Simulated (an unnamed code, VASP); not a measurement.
# Cross-check of CsPbBr3 between VASP and the unnamed code, part 2 of 2

Wanted: the spread between two codes on one cell, functional and k mesh. The cell is taken from a series of runs on this material, whose earlier steps may have relaxed, scaled, displaced or heated it; both programs get it as it stands.

VASP 6.6.1 and the unnamed code.

So far. Step 2 (VASP: G0W0 gap, HSE06 form with 10 % exact exchange …): The k-mesh is coarse for exact exchange; levels may shift by about 0.1 eV on a finer one. The PAW data sets were made with PBE, which is usual practice but a small mismatch for other functionals.

## Step 3: unnamed code: G0W0 gap, HSE06 form with 10 % exact exchange, screening 0.2078 1/A

Level of this step: the unnamed code beside VASP: G0W0 on Kohn-Sham DFT, plane waves, HSE06 form with 10 % exact exchange, screening 0.2078 1/A (unnamed code).

The unnamed code runs on its PAW soft_1 files.

The same cell, functional and mesh now go to the unnamed code, which takes its cutoff from its data sets.

The input, input.yaml:

```yaml
crystal:
  lattice:
    - [5.87, 0.0, 0.0]
    - [0.0, 5.87, 0.0]
    - [0.0, 0.0, 5.87]
  atoms:
    - { symbol: Cs, position: [0.0, 0.0, 0.0] }
    - { symbol: Pb, position: [0.5, 0.5, 0.5] }
    - { symbol: Br, position: [0.0, 0.5, 0.5] }
    - { symbol: Br, position: [0.5, 0.0, 0.5] }
    - { symbol: Br, position: [0.5, 0.5, 0.0] }
kpoints:
  mp_grid: { grid: [2, 2, 2] }
hamiltonian:
  xc:
    exchange: pbe
    correlation: pbe
    exx: { coeff: 0.1, omega: 0.2078 }
  pseudopotentials: { kind: paw, paw: { folder: soft_1 } }
scf:
  occupations: { method: fixed }
gw:
  n_empty_bands: 843
  ecut_chi: 150.0
  qp_bands: [v2, c2]
  qp_kpoints: band_edges
  screening: { model: contour_deformation }
```

The run is started by

```
> dft run input.yaml --threads 3 --pin off --max-ram 92160MiB --backend cuda --events-out ev --progress --plain --runs-dir out --devices 1 --max-vram 13GiB
```

Numbers of over 12 decimals in the logs are rounded to 6 here.

The program printed:

```text
GPUs: using 1 of 1 available (devices: 1).
Engine: dft, x86_64-unknown-linux-gnu
Pseudopotentials: kind: paw
Pseudopotential: Cs, paw, valence charge 9, recommended cutoff 420 eV (normal), soft_1/Cs.paw
Pseudopotential: Pb, paw, valence charge 14, recommended cutoff 420 eV (normal), soft_1/Pb.paw
Pseudopotential: Br, paw, valence charge 7, recommended cutoff 420 eV (normal), soft_1/Br.paw
Functional definition: unnamed
  parameter a_1 = 0.1
  parameter omega_1 = 0.2078/angstrom
  exchange = pbe_x + (-a_1)*pbe_x_sr(omega_1) + a_1*exact_x_sr(omega_1)
  correlation = pbe_c
davidson cushion auto → on  (no smearing: the cushion is to keep the highest requested band from converging to the state above it; pin scf.eigensolver.cushion to override)
concurrent solve slots: 2 of 3 are kept, ahead of what memory takes: no pass of the eigensolver takes more rounds on 2
device memory: the entry about to start is reckoned to put 1.3 GiB on a device that reports 58.2 GiB free (of which the cap on the GPU budget leaves the run 13.0 GiB)
GPU FFT provider: cuFFT
GPU libraries: cuBLAS 13.8.2, cuFFT 12.4.0, cuSOLVER 12.3.4
Crystal: 5 atoms, lattice volume = 202.262 Å³
Basis set: ecut = 420 eV, 3911 PW (Γ)
Bands: 27, of which v1, the nominal top of the filled ones, is band 22 counted from 1 (21 counted from 0)
Symmetry: 48 space group operations
Space group: Pm-3m (ITA 221), of the structure as read, at distance tolerance 5.9e-5 Å
k-points: 4 of 8
Non-local potential: Cs, projectors of the file, l = 0: 3, l = 1: 2, l = 2: 2, l = 3: 2
Non-local potential: Pb, projectors of the file, l = 0: 2, l = 1: 2, l = 2: 2, l = 3: 1
Non-local potential: Br, projectors of the file, l = 0: 2, l = 1: 2, l = 2: 2
PAW form: soft (Blöchl's): semilocal exchange-correlation on the pseudo side does not see the compensation charge
PAW frozen core: Cs, regenerated for the run's functional, and the local potential with it (the file was generated under x = pbe(κ = 0.804, μ = 0.219515), c = pbe(β = 0.066725))
PAW frozen core: Pb, regenerated for the run's functional, and the local potential with it (the file was generated under x = pbe(κ = 0.804, μ = 0.219515), c = pbe(β = 0.066725))
PAW frozen core: Br, regenerated for the run's functional, and the local potential with it (the file was generated under x = pbe(κ = 0.804, μ = 0.219515), c = pbe(β = 0.066725))
PAW one-centre angular grid: Cs, 194 points (default); XC on 96 Gauss nodes
PAW one-centre angular grid: Pb, 590 points (default); XC on 64 Gauss nodes
PAW one-centre angular grid: Br, 110 points (default); XC on 64 Gauss nodes
Initial density: superposition of atomic densities (chi_scale 0.1, normalization cell, long waves kept (reshape's long-wave potential 0.00 eV rms))
Initial wavefunctions: pseudopotential atomic-orbital guess
GPU buffer pool allocated for 64000 grid points (all kernels)
GPU transforms: local potential and band sums: pruned to the plane-wave sphere, on 40×40×40
Functional: x = pbe(κ = 0.804, μ = 0.219515), c = pbe(β = 0.066725), warm-up for x = pbe(κ = 0.804, μ = 0.219515) + 0.1 (exact − pbe) at short range (hse, ω = 0.2078 Å⁻¹), c = pbe(β = 0.066725)
SCF iter   1: F=—  HF=-25936.042214 eV  |F-HF|=—  |Δ(HF+E_count)|=         —  Δρ=1.86e-2  dr2=1.90e0  ethr=1.00e-1  ⟨swp⟩=5.8  Hψ=311  notcnv=0
preconditioner: auto → none  [insulator: Δε(μ)=1.441 eV  Ē_g=12.628 eV  n_scr=26 (ndim 8)  ℏωp=16.9 eV  f_vac=0.010]
iter 2 solved again at ethr=3.84e-4 eV; its pass at ethr=4.31e-3 eV (dr2=1.69e-1 eV) is discarded
SCF iter   2: F=—  HF=-25935.167564 eV  |F-HF|=—  |Δ(HF+E_count)|=   8.75e-1  Δρ=7.17e-3  dr2=1.69e-1  ethr=3.84e-4  ⟨swp⟩=5.8  Hψ=594  notcnv=0  defer=3
SCF iter   3: F=—  HF=-25935.123170 eV  |F-HF|=—  |Δ(HF+E_count)|=   4.44e-2  Δρ=2.26e-3  dr2=7.33e-3  ethr=3.83e-4  ⟨swp⟩=5.2  Hψ=310  notcnv=0  defer=1
SCF iter   4: F=—  HF=-25935.127475 eV  |F-HF|=—  |Δ(HF+E_count)|=   4.31e-3  Δρ=7.55e-4  dr2=1.94e-3  ethr=1.67e-5  ⟨swp⟩=6.0  Hψ=386  notcnv=0  defer=2
SCF iter   5: F=-25935.126707 eV  HF=-25935.126718 eV  |F-HF|=1.09e-5  |Δ(HF+E_count)|=   7.57e-4  Δρ=1.60e-4  dr2=5.74e-5  ethr=4.41e-6  ⟨swp⟩=4.0  Hψ=309  notcnv=0
SCF 1 stopped early in 5 iterations: F = -25935.126707 eV  dr2 = 5.74e-5
  greatest PAW one-centre occupation: 0.983 electrons in one spin orbital (limit 2), on the Pb atom at site 1 (counted from 0), in its partial waves of l = 2
concurrent solve slots: 2 of 3 are kept, ahead of what memory takes: no pass of the eigensolver takes more rounds on 2
device memory: the entry about to start is reckoned to put 1.7 GiB on a device that reports 58.2 GiB free (of which the cap on the GPU budget leaves the run 13.0 GiB)
GPU FFT provider: cuFFT
GPU libraries: cuBLAS 13.8.2, cuFFT 12.4.0, cuSOLVER 12.3.4
Initial density: handed on by an earlier stage of this run
Initial wavefunctions: those handed on with the density
GPU buffer pool allocated for 64000 grid points (all kernels)
GPU transforms: local potential and band sums: pruned to the plane-wave sphere, on 40×40×40
Functional: x = pbe(κ = 0.804, μ = 0.219515) + 0.1 (exact − pbe) at short range (hse, ω = 0.2078 Å⁻¹), c = pbe(β = 0.066725)
[...]
SCF iter   4: F=—  HF=-25940.819001 eV  |F-HF|=—  |Δ(HF+E_count)|=   1.48e-5  Δρ=3.06e-5  dr2=1.78e-6  ethr=1.14e-7  ⟨swp⟩=3.8  Hψ=263  notcnv=0
SCF iter   5: F=-25940.819001 eV  HF=-25940.819001 eV  |F-HF|=3.48e-8  |Δ(HF+E_count)|=   2.47e-7  Δρ=6.88e-6  dr2=1.65e-7  ethr=3.84e-9  ⟨swp⟩=5.5  Hψ=382  notcnv=0
SCF 2 stopped early in 5 iterations: F = -25940.819001 eV  dr2 = 1.65e-7
hybrid outer 1: dexx = +6.461e-4 eV, tail = 1.16e-6 eV
GPU FFT provider: cuFFT
GPU libraries: cuBLAS 13.8.2, cuFFT 12.4.0, cuSOLVER 12.3.4
GPU buffer pool allocated for 64000 grid points (all kernels)
GPU transforms: local potential and band sums: pruned to the plane-wave sphere, on 40×40×40
Exchange kernel: α = 0.1000, screened, ω = 0.2078 Å⁻¹, Wigner–Seitz truncation, v(0) = 972.6594 eV·Å³, q-mesh 2×2×2, nearest image of the exchange supercell L = 11.74 Å, pair-density grid 27×27×27, without the augmentation charges, whose exchange is taken in its separable form by FFT convolution over the k-point mesh (sized by the pseudopotential files, 40×40×40 at the most), smooth part of the exact exchange by density-matrix convolution in up to 1.45 GiB of GPU memory as planned if the GPU has room (build and FFT work areas not counted)
Frozen-core exchange: fock
SCF iter   1: F=—  HF=-25940.819016 eV  |F-HF|=—  |Δ(HF+E_count)|=         —  Δρ=5.69e-6  dr2=6.60e-8  ethr=1.31e-8  ⟨swp⟩=3.2  Hψ=250  notcnv=0
preconditioner: auto → none  [insulator: Δε(μ)=1.757 eV  Ē_g=8.786 eV  n_scr=26 (ndim 8)  ℏωp=13.3 eV  f_vac=0.051]
iter 2 solved again at ethr=1.03e-11 eV; its pass at ethr=1.49e-10 eV (dr2=4.52e-9 eV) is discarded
SCF iter   2: F=-25940.819016 eV  HF=-25940.819016 eV  |F-HF|=5.89e-10  |Δ(HF+E_count)|=   8.22e-9  Δρ=2.33e-6  dr2=4.83e-9  ethr=1.03e-11  ⟨swp⟩=3.2  Hψ=607  notcnv=0
SCF 3 converged in 2 iterations: F = -25940.819016 eV  dr2 = 4.83e-9
hybrid outer 2: dexx = +7.691e-9 eV, tail = 1.06e-8 eV, Δε = 3.97e-4 eV (about 4.45e-5 eV left of the loop's levels)
device memory: the entry about to start is reckoned to put 5.1 GiB on a device that reports 58.2 GiB free (of which the cap on the GPU budget leaves the run 13.0 GiB)
NSCF: frozen V_eff on 4 k-points
Exchange-term sweep: 0 of 4 (spin, k) points
Exchange-term sweep: 1 of 4 (spin, k) points
Exchange-term sweep: 2 of 4 (spin, k) points
Exchange-term sweep: 3 of 4 (spin, k) points
Exchange-term sweep: 4 of 4 (spin, k) points
G₀W₀ screening: q 1/4
[... further progress lines ...]
hybrid SCF converged: 2 outer / 7 inner (+5 warm-up), last move |dexx| = 7.69e-9 eV, tail = 1.06e-8 eV
Stability not checked: this state was not tested for a lower state beside it, because the functional holds exact exchange (a hybrid, or Hartree-Fock), whose exchange loop this test does not read (fock_operator; see scf.lower_state_search)
Free energy (F): -25940.819016 eV
Frozen-core exchange: fock
Harris-Foulkes:  -25940.819016 eV  (|F-HF|=5.89e-10)
Internal energy: -25940.819016 eV  (E = F + TS)
E sigma→0 (E₀):  -25940.819016 eV
Fermi energy:    3.700295 eV
--- Per-component energies (eV) ---
  E_band       = -261.908662
  E_kinetic    = 833.024716
  E_local      = -2553.668902  (includes V_loc(G=0)·N_el)
  E_nonlocal   = 481.925428
  E_hartree    = 946.142063
  E_xc         = -899.533433
  E_vxc        = -557.862079  (∫ρ·V_xc dr)
  E_exx        = -34.902819  (= α·E_x^exact, valence–valence)
  E_paw        = -22440.698889  (= ΣΔE_a)
  E_vpaw       = -287.806900  (= ΣTr[D̂ρ^β])
  E_aug_tail   = -0.000013  (compensation charges beyond the density's cutoff)
  E_ewald      = -2272.745672
  E_core_change = -0.361493  (= ΣΔE_core)
  E_smearing   = -0.000000  (= −TS)
  E_closure    = -0.000000  (closes the sum)
  Σ components = -25940.819016   (vs F -25940.819016, Δ=0.00e0)
--- Band table (eV) ---
  k-point 0: bands = [... 18 lower, 1.4174, 1.5487, 1.5487, 1.5487, 7.0166, 8.1124]
  k-point 1: bands = [... 18 lower, 1.2886, 1.4346, 1.4346, 2.2011, 6.5181, 8.4876]
  k-point 2: bands = [... 18 lower, 1.1892, 1.3168, 1.9163, 2.9661, 6.0191, 6.0191]
  k-point 3: bands = [... 18 lower, 1.9282, 1.9282, 1.9282, 3.7003, 5.4574, 5.4574]
  guard bands above this table: 3 of the run's 27 bands. The solve was not asked for them (output.publish_guard_bands: true or output.eigenvalues: true publishes all)
--- G₀W₀: contour deformation, 7 samples at zero and on the imaginary axis and 1 off it, 8 q-points, 843 empty bands' worth ---
  eigenvalues of the whole cell's RPA ε∞ on this k-mesh (on a slab, of 1 + 4πα/V) = 9.1140, 9.1140, 9.1140; static W/v taken at q = 0 is 0.109721
  bands read: the sum over 865 bands ends inside a degenerate multiplet in 3 slots, whose members it reads at an even weight; the widest, k=0: bands 865 to 867 (counted from 1) at 1/3 each
  gw.qp_kpoints: band_edges: 4 of 4 stored k-points solved, in 1 pass; an edge of the gap read off the rows below is read off those points alone
    ik  band        ε_KS         Σx   Σc(E_QP)       V_xc       Z   E_QP_lin       E_QP  E_QP is
     0    21      1.5487   -19.3056     2.6198   -15.7697  0.7373     0.5999     0.6325  root
     0    22      1.5487   -19.3056     2.6198   -15.7697  0.7373     0.5999     0.6325  root
     0    23      7.0166    -3.6320    -3.5056    -7.1020  0.8025     6.9810     6.9810  root
     0    24      8.1124    -3.2946    -3.4852    -6.8465  0.8015     8.1793     8.1792  root
     1    21      1.4346   -19.0141     2.6641   -15.4120  0.7361     0.4617     0.4965  root
     1    22      2.2011   -20.0098     1.9779   -17.2175  0.7481     1.3634     1.3867  root
     1    23      6.5181    -8.9082    -3.8849   -13.0505  0.7677     6.7772     6.7754  root
     1    24      8.4876    -4.5201    -3.6161    -8.2262  0.7945     8.5779     8.5776  root
     2    21      1.9163   -19.5698     2.5853   -16.0544  0.7400     0.9533     0.9862  root
     2    22      2.9661   -19.8757     1.5632   -17.5300  0.7562     2.1636     2.1836  root
     2    23      6.0191    -8.4266    -3.7711   -12.4175  0.7730     6.2402     6.2390  root
     2    24      6.0191    -8.4266    -3.7711   -12.4175  0.7730     6.2402     6.2390  root
     3    21      1.9282   -19.6118     2.5878   -16.0941  0.7400     0.9653     0.9982  root
     3    22      3.7003   -19.9053     1.2317   -17.9216  0.7621     2.9309     2.9483  root
     3    23      5.4574    -7.6513    -3.6895   -11.5245  0.7790     5.6420     5.6412  root
     3    24      5.4574    -7.6513    -3.6895   -11.5245  0.7790     5.6420     5.6412  root
```

The job ended after 36 s (1 × NVIDIA H100 80GB HBM3 (shared by up to 6 runs) with 3 threads of AMD EPYC 7R13 (Zen 3), shared host; peak memory 2 GiB).

## Step 4: Differences

Known differences besides the potentials themselves: exact exchange at q = 0 is treated differently, which shows on coarse meshes; VASP keeps PBE cores, the unnamed code makes them for the functional; fixed occupations in the unnamed code, narrow Gaussian smearing in VASP; the data sets hold 44 valence electrons in the unnamed code (on its PAW soft_1 files) and 46 in VASP; the cutoff is 420 eV in the unnamed code and 300 eV in VASP; the unnamed code integrates over frequency by contour deformation, VASP on a grid of NOMEGA points; the unnamed code's G0W0 levels solve the quasiparticle equation, VASP's are linearised. Total energies have different zeros and are not compared.

Compared:

```tsv
quantity	unnamed code	VASP	difference
G0W0 gap on the mesh (eV)	2.69	3.55	-0.86
Kohn-Sham gap under it (eV)	1.76	2.24	-0.48
```

VASP's log warns that its frequency grid doesn't suit quasiparticle energies on this mesh.

## Step 5: Outcome

```json
{"difference in G0W0 gap on the mesh (G0W0 gap, HSE06 form with 10 % exact exchange, screening 0.2078 1/A)": "-0.86 eV"}
```

In words: The difference in G0W0 gap on the mesh is -0.86 eV (G0W0 gap, HSE06 form with 10 % exact exchange, screening 0.2078 1/A). The data sets hold unlike numbers of valence electrons (44 in the unnamed code and 46 in VASP), so part of the differences may come from the potentials. What causes the difference of the G0W0 gap, HSE06 form with 10 % exact exchange, screening 0.2078 1/A pair stays open here. How closely two codes agree says nothing of how well the functional describes the real material.

## Correction: the share of exact exchange, and the frequency grid

This part doesn't show the input or log of the main run discussed here.

The two programs did not start from the same functional. The comparison was meant to have 10 % exact exchange, as the headings say and as the unnamed code was given, but the INCAR of VASP's G0W0 run has AEXX = 0.25. That is a valid input, so VASP had no reason to object, and the first comparison says nothing about the programs. The ground state, the empty bands and the GW step all have to be run again with the right share.

The frequency grid needs mending too. The log has this warning:

```text
 -----------------------------------------------------------------------------
|                                                                             |
|           W    W    AA    RRRRR   N    N  II  N    N   GGGG   !!!           |
|           W    W   A  A   R    R  NN   N  II  NN   N  G    G  !!!           |
|           W    W  A    A  R    R  N N  N  II  N N  N  G       !!!           |
|           W WW W  AAAAAA  RRRRR   N  N N  II  N  N N  G  GGG   !            |
|           WW  WW  A    A  R   R   N   NN  II  N   NN  G    G                |
|           W    W  A    A  R    R  N    N  II  N    N   GGGG   !!!           |
|                                                                             |
|     Automatic setting of frequency mesh for GW failed. Frequency mesh       |
|     properly not suitable for determining QP energies. Consider             |
|     increasing number of kpoints.                                           |
|                                                                             |
 -----------------------------------------------------------------------------
```

With NOMEGA = 64 and the range left to VASP, the grid reaches 323 eV, and near 10 eV its points lie 1.52 eV apart. Its first step, 1.59 eV, is too large beside a starting gap of 2.24 eV. The warning suggests more k points, but the grid itself can be refined on the same mesh. Unless CSHIFT is set, fewer frequencies also mean a wider broadening of the response, and a wide broadening shifts the quasiparticle levels.

The cure is more frequencies, with the end of the grid's dense part (OMEGAMAX) set by hand. CSHIFT is fixed as well, or the broadening would change with every grid. After a fresh ground state and empty bands, the GW step runs with these changes:

```diff
-AEXX = 0.25
+AEXX = 0.1
-HFSCREEN = 0.2
+HFSCREEN = 0.2078
-NBANDS = 866
+NBANDS = 867
-NOMEGA = 64
+NOMEGA = 384
+MAXMEM = 1400
+OMEGAMAX = 30
+CSHIFT = 0.2
```

MAXMEM only caps each rank's memory. NBANDS is rounded up to a multiple of the ranks. Started by `mpirun -np 17 vasp_std`, it gives these band edges in OUTCAR:

```text
 k-point   4 :       0.5000    0.5000    0.5000
  band No.  KS-energies  QP-energies   sigma(KS)   V_xc(KS)     V^pw_x(r,r')   Z            occupation Imag(sigma)
    ...
     23       0.9054      -0.1541     -14.8387     -13.4434     -15.8849       0.7593       2.0000       0.0360
     24       2.6633       2.5311      -9.2298      -9.0584      -5.6113       0.7708       0.0000      -0.0486
```

All runs of the test:

| run | NOMEGA | OMEGAMAX (eV) | CSHIFT (eV) | spacing near 10 eV (eV) | grid warning | gap (eV) |
| --- | --- | --- | --- | --- | --- | --- |
| first run | 64 | default | default | 1.52 | yes | 3.551 |
| with AEXX mended | 64 | default | default | 1.47 | yes | 3.299 |
| test | 192 | 30 | 0.4 | 0.30 | no | 2.711 |
| test | 192 | 30 | 0.2 | 0.30 | no | 2.694 |
| rerun | 384 | 30 | 0.2 | 0.15 | no | 2.685 |

Doubling the grid from 192 to 384 points moves the gap by 9 meV, and the warning is gone. Halving the broadening from 0.4 to 0.2 eV moves it by 17 meV. The rerun is thus converged in the frequency integration to about 0.03 eV. The first run was on 1 × NVIDIA H100 80GB HBM3 (shared with other runs) with 1 MPI rank × 4 threads of AMD EPYC 7R13 (Zen 3), shared host. The new runs used another build of VASP 6.6.1, on 17 MPI ranks of AMD EPYC (Zen 3) in a virtual machine, shared host.

The quasiparticle gap on this mesh is 2.69 eV, not 3.55 eV: the first set-up put it 0.87 eV (32 %) too high. The reruns keep the bands, response cutoff and k mesh of the first, so they say nothing about convergence in those.

Beside the unnamed code, whose run is unchanged:

| quantity (eV) | unnamed code | VASP, first | VASP, rerun | difference, first | difference, rerun |
| --- | --- | --- | --- | --- | --- |
| G0W0 gap | 2.69 | 3.55 | 2.69 | -0.86 | +0.01 |
| starting gap | 1.76 | 2.24 | 1.76 | -0.48 | 0.00 |

The two programs' G0W0 gaps were 0.86 eV apart, and now are 0.01 eV apart. Most of the first difference came from VASP's set-up.

[Lines on the potential files, build, host, timing and source positions are cut from VASP's logs without a mark.]

[Logs are printed without paths, hosts, clocks, repeated set-up lines and the standing remarks that a program may print on its own settings, such as how far it seeks lower states.]

[Hosts, paths, dates, database ids (printed as entryN), source tags and the programs' standing remarks are cut or masked in the printed files.]

[VASP runs that did not converge can be left out without a line of their own.]
